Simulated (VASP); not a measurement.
# HfS2 (P-3m1) in VASP: G0W0 quasiparticle levels with LDA

Aim: the G0W0 quasiparticle levels of HfS2 with LDA.

Program: VASP 6.6.1. These are calculated values, not measurements. Logs are shortened: lines on timing, memory, paths and dates and some standing lists are left out, and cuts for length are marked.

## (1) The cell of the first run

It takes space group P-3m1 (No. 164, trigonal). Conventional cell: a = 3.630 Å, b = 3.630 Å, c = 5.878 Å, α = 90.00°, β = 90.00°, γ = 120.00°. Within 3.4 Å of Hf (site symmetry -3m) lie 6 S at 2.54 Å. Within 3.4 Å of S (site symmetry 3m) lie 3 Hf at 2.54 Å.

## (2) G0W0 quasiparticle levels, LDA

Contents of POSCAR:

```
HfS2
1.0
    3.6302959563      0.0000000000      0.0000000000
   -1.8151479781      3.1439285214      0.0000000000
    0.0000000000      0.0000000000      5.8783581538
Hf S
1 2
Direct
    0.0000000000      0.0000000000      0.0000000000
    0.3333333333      0.6666666667      0.2446279711
    0.6666666667      0.3333333333      0.7553720289
```

Contents of INCAR.step1:

```
SYSTEM = HfS2
PREC = Accurate
ENCUT = 500
EDIFF = 1E-8
ISMEAR = 0
SIGMA = 0.01
LREAL = .False.
LASPH = .True.
NELM = 60
ALGO = Normal
LWAVE = .True.
LCHARG = .False.
```

Contents of INCAR.step2:

```
SYSTEM = HfS2
PREC = Accurate
ENCUT = 500
EDIFF = 1E-8
ISMEAR = 0
SIGMA = 0.01
LREAL = .False.
LASPH = .True.
NELM = 1
ALGO = Exact
LWAVE = .True.
LCHARG = .False.
NBANDS = 187
LOPTICS = .True.
ISTART = 1
```

Contents of INCAR.step3:

```
SYSTEM = HfS2
PREC = Accurate
ENCUT = 500
EDIFF = 1E-8
ISMEAR = 0
SIGMA = 0.01
LREAL = .False.
LASPH = .True.
ALGO = EVGW0
LWAVE = .False.
LCHARG = .False.
NELMGW = 1
NBANDS = 187
ENCUTGW = 60.0
NOMEGA = 48
PRECFOCK = Fast
ISTART = 1
NBANDSGW = 20
```

Contents of KPOINTS:

```
Automatic mesh
0
Gamma
  6 6 2
  0 0 0
```

Potentials or basis: VASP PAW LDA potentials, release 64 (Hf_sv_GW, S_GW).

Started as:

```sh
cat potpaw_LDA.64/Hf_sv_GW/POTCAR potpaw_LDA.64/S_GW/POTCAR > POTCAR
cp INCAR.step1 INCAR
mpirun -np 1 vasp_std > vasp.out
cp INCAR.step2 INCAR
mpirun -np 1 vasp_std > vasp.out
cp INCAR.step3 INCAR
mpirun -np 1 vasp_std > vasp.out
```

OUTCAR:

```text
SYSTEM = HfS2
   PREC = Accurate
   ENCUT = 500
   EDIFF = 1E-8
   ISMEAR = 0
   LREAL = .False.
   LASPH = .True.
   NELMGW = 1
   ENCUTGW = 60.0
   PRECFOCK = Fast
   ISTART = 1

 ion  position               nearest neighbor table
   1  0.000  0.000  0.000-   2 2.54   3 2.54   2 2.54   3 2.54   3 2.54   2 2.54
   2  0.333  0.667  0.245-   1 2.54   1 2.54   1 2.54
   3  0.667  0.333  0.755-   1 2.54   1 2.54   1 2.54

  LATTYP: Found a hexagonal cell.
 ALAT       =     3.6302959563
 C/A-ratio  =     1.6192503930

  Lattice vectors:

 A1 = (   3.6302959563,   0.0000000000,   0.0000000000)
 A2 = (  -1.8151479781,   3.1439285214,   0.0000000000)
 A3 = (   0.0000000000,   0.0000000000,   5.8783581538)

Analysis of symmetry for initial positions (statically):
=====================================================================
 Subroutine PRICEL returns:
 Original cell was already a primitive cell.

 Routine SETGRP: Setting up the symmetry group for a
 hexagonal supercell.

 Subroutine GETGRP returns: Found 12 space group operations
 (whereof 12 operations were pure point group operations)
 out of a pool of 24 trial point group operations.

The static configuration has the point symmetry D_3d.

Analysis of symmetry for dynamics (positions and initial velocities):
=====================================================================
 Subroutine PRICEL returns:
 Original cell was already a primitive cell.

 Routine SETGRP: Setting up the symmetry group for a
 hexagonal supercell.

 Subroutine GETGRP returns: Found 12 space group operations
 (whereof 12 operations were pure point group operations)
 out of a pool of 24 trial point group operations.

The dynamic configuration has the point symmetry D_3d.

 Subroutine INISYM returns: Found 12 space group operations
 (whereof 12 operations are pure point group operations),
 and found     1 'primitive' translations

----------------------------------------------------------------------------------------

                                     Primitive cell

  volume of cell :      67.0920

  direct lattice vectors                    reciprocal lattice vectors
     3.630295956  0.000000000  0.000000000     0.275459635  0.159036695  0.000000000
    -1.815147978  3.143928521  0.000000000     0.000000000  0.318073389  0.000000000
[... 50 lines left out ...]
  0.333333  0.333333  0.000000      2.000000
  0.000000  0.000000  0.500000      1.000000
  0.166667  0.000000  0.500000      6.000000
  0.333333  0.000000  0.500000      6.000000
  0.500000  0.000000  0.500000      3.000000
  0.166667  0.166667  0.500000      6.000000
  0.333333  0.166667  0.500000     12.000000
  0.333333  0.333333  0.500000      2.000000
   k-points           NKPTS =     14   k-points in BZ     NKDIM =     72   number of bands    NBANDS=    187
   number of dos      NEDOS =    301   number of ions     NIONS =      3
   total plane-waves  NPLWV =  37632
   dimension x,y,z NGX =    28 NGY =   28 NGZ =   48
   dimension x,y,z NGXF=    56 NGYF=   56 NGZF=   96
   ions per type =               1   2
   NGX,Y,Z   is equivalent  to a cutoff of  12.82, 12.82, 13.57 a.u.
   NGXF,Y,Z  is equivalent  to a cutoff of  25.64, 25.64, 27.15 a.u.
 SYSTEM =  HfS2
   PREC   = accura    normal or accurate (medium, high low for compatibility)
   ISTART =      1    job   : 0-new  1-cont  2-samecut
   ICHARG =      0    charge: 1-file 2-atom 10-const
   ISPIN  =      1    spin polarized calculation?
   LNONCOLLINEAR =      F non collinear calculations
   LSORBIT =      F    spin-orbit coupling
   LASPH  =      T    aspherical Exc in radial PAW
   ENCUT  =  500.0 eV  36.75 Ry    6.06 a.u.   6.62  6.62 10.72*2*pi/ulx,y,z
   NELM   =     60;   NELMIN=  2; NELMDL=  0     # of ELM steps
   EDIFF  = 0.1E-07   stopping-criterion for ELM
   LREAL  =      F    real-space projection
   EDIFFG = 0.1E-06   stopping-criterion for IOM
   NSW    =      0    number of steps for IOM
   IBRION =     -1    ionic relax: 0-MD 1-quasi-New 2-CG
   NFREE  =      0    steps in history (QN), initial steepest desc. (CG)
   ISIF   =      0    stress and relaxation
   ISYM   =      3    0-nonsym 1-usesym 2-fastsym
   POTIM  = 0.5000    time-step for ionic-motion
   TEBEG  =    0.0;   TEEND  =   0.0 temperature during run
   PSTRESS=    0.0 pullay stress
   NELECT =      24.0000    total number of electrons
   NUPDOWN=      -1.0000    fix difference up-down
   EMIN   =  10.00;   EMAX   =-10.00  energy-range for DOS
   EFERMI =   0.00;   METHOD = LEGACY
   ISMEAR =     0;   SIGMA  =   0.01  broadening in eV -4-tet -1-fermi 0-gaus
   EFERMI_NEDOS =   21; number of points for ismear=-14 and -15
   IALGO  =     38    algorithm
   IMIX   =      4    mixing-type and parameters
     AMIX     =   0.40;   BMIX     =  1.00
     AMIX_MAG =   1.60;   BMIX_MAG =  1.00
  volume/ion in A,a.u.               =      22.36       150.92
  Fermi-wavevector in a.u.,A,eV,Ry     =   1.162131  2.196109 18.375320  1.350548
  Thomas-Fermi vector in A             =   2.298695
   LORBIT       =      0    0 simple, 1 ext, 2 COOP (PROOUT), +10 PAW based schemes
   GGA     = CA    functional components
   LHFCALC =     T    Hartree Fock is set to
   PRECFOCK=fast      Normal, Fast or Accurate (Low or Medium for compatibility)
   ENCUT4O =  -1.0   cutoff for four orbital integrals eV
   NKREDX  =     1    reduce k-point grid by
   NKREDY  =     1    reduce k-point grid by
   NKREDZ  =     1    reduce k-point grid by
   AEXX    =    1.0000 exact exchange contribution
   HFSCREEN=    0.0000 screening length (either q_TF or 0.3 A-1)
   HFSCREENC=   0.0000 screening length for correlation (either q_TF or 0.3 A-1)
   ENCUTFOCK=  -1.0 apply spherical cutoff to Coloumb kernel
   IVDW    =     0    specifies the selected vdW correction
   LEPSILON=     F    determine dielectric tensor
   LRPA    =     F    only Hartree local field effects (RPA)
   LRPAFORCE           =     F    calculate RPA forces
   ENCUTGW             =  60.0    cutoff for response function in eV
   ENCUTGWSOFT         =  48.0    soft cutoff for Coulomb kernel in GW response function in eV
   ENCUTLF             =  -1.0    cutoff for local field effects
   NELMGW              =     1    number of iterations in solving QP/BSE equation
   NELMHF              =     1    number of iterations in the inner HF iteration
   NKREDLFX            =     1    NKREDLFY  =   1   NKREDLFZ  =   1
 non-spin polarized calculation
 Gauss-broadening in eV      SIGMA  =   0.01
  energy-cutoff  :      500.00
  volume of cell :       67.09
 maximum number of plane-waves:      1738
 NGX is ok and might be reduce to    28
  NGX = 16; NGY = 16; NGZ = 28
   NGX = 13   NGY = 13   NGZ = 21
 maximum number of plane-waves:        76
 NGX is ok and might be reduce to    10

 QP shifts <psi_nk| G(iteration)W_0 |psi_nk>: iteration 1
 for sc-GW calculations column KS-energies equals QP-energies in previous step
 and V_xc(KS)=  KS-energies - (<T + V_ion + V_H > + <T+V_H+V_ion>^1  + <V_x>^1)

 k-point   1 :       0.0000    0.0000    0.0000
  band No.  KS-energies  QP-energies   sigma(KS)   V_xc(KS)     V^pw_x(r,r')   Z            occupation Imag(sigma)

      1     -57.3729     -59.0552     -23.2803     -20.4735     -35.0156       0.5994       2.0000       2.2232
      2     -26.2385     -27.6946     -21.3367     -19.2624     -27.9511       0.7020       2.0000       0.9967
      3     -26.1261     -27.5835     -21.4415     -19.3871     -27.9792       0.7094       2.0000       0.8675
      4     -26.1261     -27.5835     -21.4415     -19.3871     -27.9792       0.7094       2.0000       0.8675
      5      -8.7005      -9.1509     -13.7521     -13.1125     -21.1479       0.7042       2.0000       1.8786
      6      -6.9259      -7.3253     -14.5665     -13.9981     -21.4278       0.7027       2.0000       1.4775
[... 311 lines left out ...]
      6      -7.0823      -7.4470     -14.5668     -14.0442     -21.4825       0.6977       2.0000       1.4885
[... 12 lines left out ...]
     19      12.9557      13.8214     -11.3265     -12.4217      -6.2558       0.7904       0.0000      -0.6417
     20      13.0893      14.0316     -10.5679     -11.7564      -5.4991       0.7929       0.0000      -0.6257
```

OUTCAR.step1:

```text
SYSTEM = HfS2
   PREC = Accurate
   ENCUT = 500
   EDIFF = 1E-8
   ISMEAR = 0
   LREAL = .False.
   LASPH = .True.
   NELM = 60
[... 476 lines left out ...]
      0.00000      0.00000      0.00000         0.000000      0.000000      0.000000
     -0.00000      2.09595      1.43801        -0.000000      0.000000     -0.261739
      1.81515      1.04798      4.44035         0.000000      0.000000      0.261739
 -----------------------------------------------------------------------------------
    total drift:                                0.000000      0.000000     -0.000000

  FREE ENERGIE OF THE ION-ELECTRON SYSTEM (eV)
  ---------------------------------------------------
  free  energy   TOTEN  =       -27.6075069981 eV

  energy  without entropy=      -27.6075069981  energy(sigma->0) =      -27.60750700
```

OUTCAR.step2:

```text
SYSTEM = HfS2
   PREC = Accurate
   ENCUT = 500
   EDIFF = 1E-8
[... 926 lines left out ...]
  --------------------------------------------------------------------------------------------------------------
     0.00000    14.46861    14.46861     8.58715     0.00000    -0.00000    -0.00000
     1.96029    20.34232    20.34232     7.21616     0.00000    -0.00000     0.00000
     3.92058     4.82315     4.82315     5.92487     0.00000    -0.00000    -0.00000
     5.88087     2.58489     2.58489     6.61626     0.00000    -0.00000     0.00000
     7.84116    -0.91535    -0.91535     0.03088    -0.00000     0.00000     0.00000
     9.80144    -0.87534    -0.87534    -1.82125    -0.00000    -0.00000     0.00000
[... 92 lines left out ...]
   192.10831     0.98656     0.98656     0.98675    -0.00000     0.00000    -0.00000
   194.06860     0.98684     0.98684     0.98702    -0.00000     0.00000    -0.00000
```

Wall time 26 min (1 thread of AMD EPYC 7R43 (Zen 3), shared host); peak memory 1.1 GiB.

What came out:

```yaml
Quasiparticle_gap: 1.92 eV
Least_direct_quasiparticle_gap: 2.88 eV
Band_gap_of_the_starting_levels_on_the_mesh: 0.88 eV
Least_direct_gap_of_the_starting_levels_on_the_mesh: 1.75 eV
```

Caveat: the k points lie up to 0.53 Å⁻¹ apart; screening cutoff and mesh are small and nothing is extrapolated, so the quasiparticle values aren't converged; spin-orbit coupling is left out, which moves the levels of the heavy elements.

Checking the settings:

The output of the VASP run above holds a warning:

```
Automatic setting of frequency mesh for GW failed. Frequency mesh
properly not suitable for determining QP energies. Consider
increasing number of kpoints.
```

The frequency grid, with NOMEGA = 48 and OMEGAMAX left to VASP, is too coarse for a Kohn–Sham gap of 0.88 eV. By default VASP stretches the grid to reach the deepest valence level, and Hf_sv_GW holds deep semicore states, so few points are left for the transitions near the gap. The warning speaks of k-points, but it appears when OMEGAMAX/NOMEGA is more than about half the Kohn–Sham gap, and a denser frequency grid ends it on the same k mesh.

The run was repeated with these lines in the INCAR, and nothing else changed:

```
NOMEGA = 96
OMEGAMAX = 30
```

The warning no longer appears. A third run, with NOMEGA = 192, tests whether that is enough.

|  | first run | second run | third run |
| --- | --- | --- | --- |
| quasiparticle gap (eV) | 1.92 | 1.72 | 1.70 |
| least direct quasiparticle gap (eV) | 2.88 | 2.66 | 2.64 |

The coarse grid made the gap 0.20 eV wider than the second run's. Refining further moves it by only 0.02 eV, so about 1.70 eV is the value to keep from these settings. The k mesh, the bands and the response cutoff are unchanged, so this says nothing about their convergence.

All runs used VASP 6.6.1, the later ones in a build with local bug fixes that don't change this comparison. The second took 13 min on one core of an Intel Xeon 6975P-C, on a shared host.
